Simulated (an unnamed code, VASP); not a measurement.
**SnTe5: VASP beside the unnamed code**

Contents of INCAR:

```
SYSTEM = SnTe5
ALGO     = Normal         ! electronic algorithm
EDIFF    = 1E-6           ! SCF threshold, eV
EDIFFG   = -0.04          ! ionic threshold
ENCUT    = 600            ! plane-wave cutoff, eV
GGA      = PE             ! functional
IBRION   = 2              ! ionic algorithm
ISIF     = 3              ! what is computed and relaxed
ISMEAR   = 0              ! smearing method
LASPH    = .TRUE.         ! aspherical terms in the spheres
LCHARG   = .FALSE.        ! write CHGCAR
LREAL    = .FALSE.        ! projectors in reciprocal space
LWAVE    = .FALSE.        ! write WAVECAR
NELM     = 100            ! most SCF steps
NSW      = 90             ! ionic steps
PREC     = Accurate       ! precision mode
SIGMA    = 0.1            ! smearing width, eV
```

File KPOINTS:

```
k-points
0
G
  6 6 1
  0 0 0
```

Contents of POSCAR:

```
SnTe5
1.0
    3.6919635600      0.0000000000      0.0000000000
    0.0000000000      3.6919635600      0.0000000000
    0.0000000000      0.0000000000     15.6390387600
Sn Te
1 5
Direct
    0.5000000000      0.5000000000      0.0000000000
    0.5000000000      0.5000000000      0.3344822800
    0.5000000000      0.5000000000      0.6655177200
    0.0000000000      0.0000000000      0.1759868000
    0.0000000000      0.0000000000      0.8240132000
    0.0000000000      0.0000000000      0.5000000000
```

Input for the unnamed code:

```yaml
crystal:
  lattice:
    - [3.69196356, 0.0, 0.0]
    - [0.0, 3.69196356, 0.0]
    - [0.0, 0.0, 15.63903876]
  atoms:
    - { symbol: Sn, position: [0.5, 0.5, 0.0] }
    - { symbol: Te, position: [0.5, 0.5, 0.33448228] }
    - { symbol: Te, position: [0.5, 0.5, 0.66551772] }
    - { symbol: Te, position: [0.0, 0.0, 0.1759868] }
    - { symbol: Te, position: [0.0, 0.0, 0.8240132] }
    - { symbol: Te, position: [0.0, 0.0, 0.5] }
basis:
  ecutwfc: 420
kpoints:
  mp_grid: { grid: [6, 6, 1] }
hamiltonian:
  xc: pbe
scf:
  occupations: { method: gaussian, width: 0.1 }
  lower_state_search: "off"
output:
  forces: true
  stress: true
  eigenvalues: true
relax:
  adjacent_minimum: "off"
  f_tol: 0.04
  max_steps: 70
  cell: { stress_tol: 0.4 }
```

Change from the starting cell: species swapped into the Hf5Pb type (P4/mmm, No. 123).

Alike in both runs: task relaxation of cell and atoms; functional PBE; k mesh 6 × 6 × 1; occupations gaussian, width 0.1 eV; no spin polarisation.

```csv
,VASP,unnamed code
version,VASP 6.6.1,unnamed code
potentials or method,"VASP PAW PBE potentials, release 64 (Sn_d, Te), cutoff 600 eV","scalar-relativistic, plane waves, PAW"
valence electrons in the cell,44,94
```

The unnamed code gave:

| Quantity | Value |
| --- | --- |
| gap on the k mesh at the Fermi level, each at its own relaxed structure (eV) | none |
| relaxed volume (Å³/atom) | 28.75 |
| relaxed cell length with the largest relative difference (Å) | 12.091 |

What did VASP give for the same quantities?

gap on the k mesh at the Fermi level, each at its own relaxed structure (eV): none; relaxed volume (Å³/atom): 28.78; relaxed cell length with the largest relative difference (Å): 12.124.

A gap of «none» marks a metal or a gap that the smearing closes. VASP's potentials hold 44 valence electrons a cell and the unnamed code's 94, so a difference there can come from the potentials and not from the codes.

The k mesh is coarse, so the values compare programs but aren't converged. Spin-orbit coupling is off throughout. Noted on VASP's run: the volume moved by over 15 %; too few bands were computed for a metal, which may touch its energy and stress.

Cost of the runs:

- unnamed code: 106 s of wall time on 1 thread of an Intel Xeon at 2.7 GHz, started by `dft run input.yaml --threads 1 --pin off --max-ram 2560MiB --backend cpu --events-out ev --progress --plain --runs-dir out`.

Each time is that of a single run on a host shared with other jobs, which can slow it. The unnamed code's time covers its whole relaxation, of 9 steps. The unnamed code was a development build.

Follow-up:

The output of the VASP run above holds a warning:

```
Your highest band is occupied at some k-points! Unless you are
performing a calculation for an insulator or semiconductor, without
unoccupied bands, you have included TOO FEW BANDS!! Please increase
the parameter NBANDS in file INCAR to ensure that the highest band
is unoccupied at all k-points. It is always recommended to include
a few unoccupied bands to accelerate the convergence of
molecular-dynamics runs (even for insulators or semiconductors),
since the presence of unoccupied bands improves wavefunction
prediction and helps to suppress 'band-crossings'.
```

With 26 bands the highest one wasn't always empty. A run without an empty band can't tell whether further states should be occupied, and if they should, its results are off.

The run was repeated with this line in the INCAR, all else as before:

```
NBANDS = 37
```

The warning no longer appears.

|  | first run | second run |
| --- | --- | --- |
| relaxed volume per atom (Å³) | 28.78 | 28.82 |
| relaxed length of the third cell vector (Å) | 12.124 | 12.073 |

Here the values hardly move, which could only be known by checking.

Both runs used VASP 6.6.1, the later one in a build with local bug fixes.
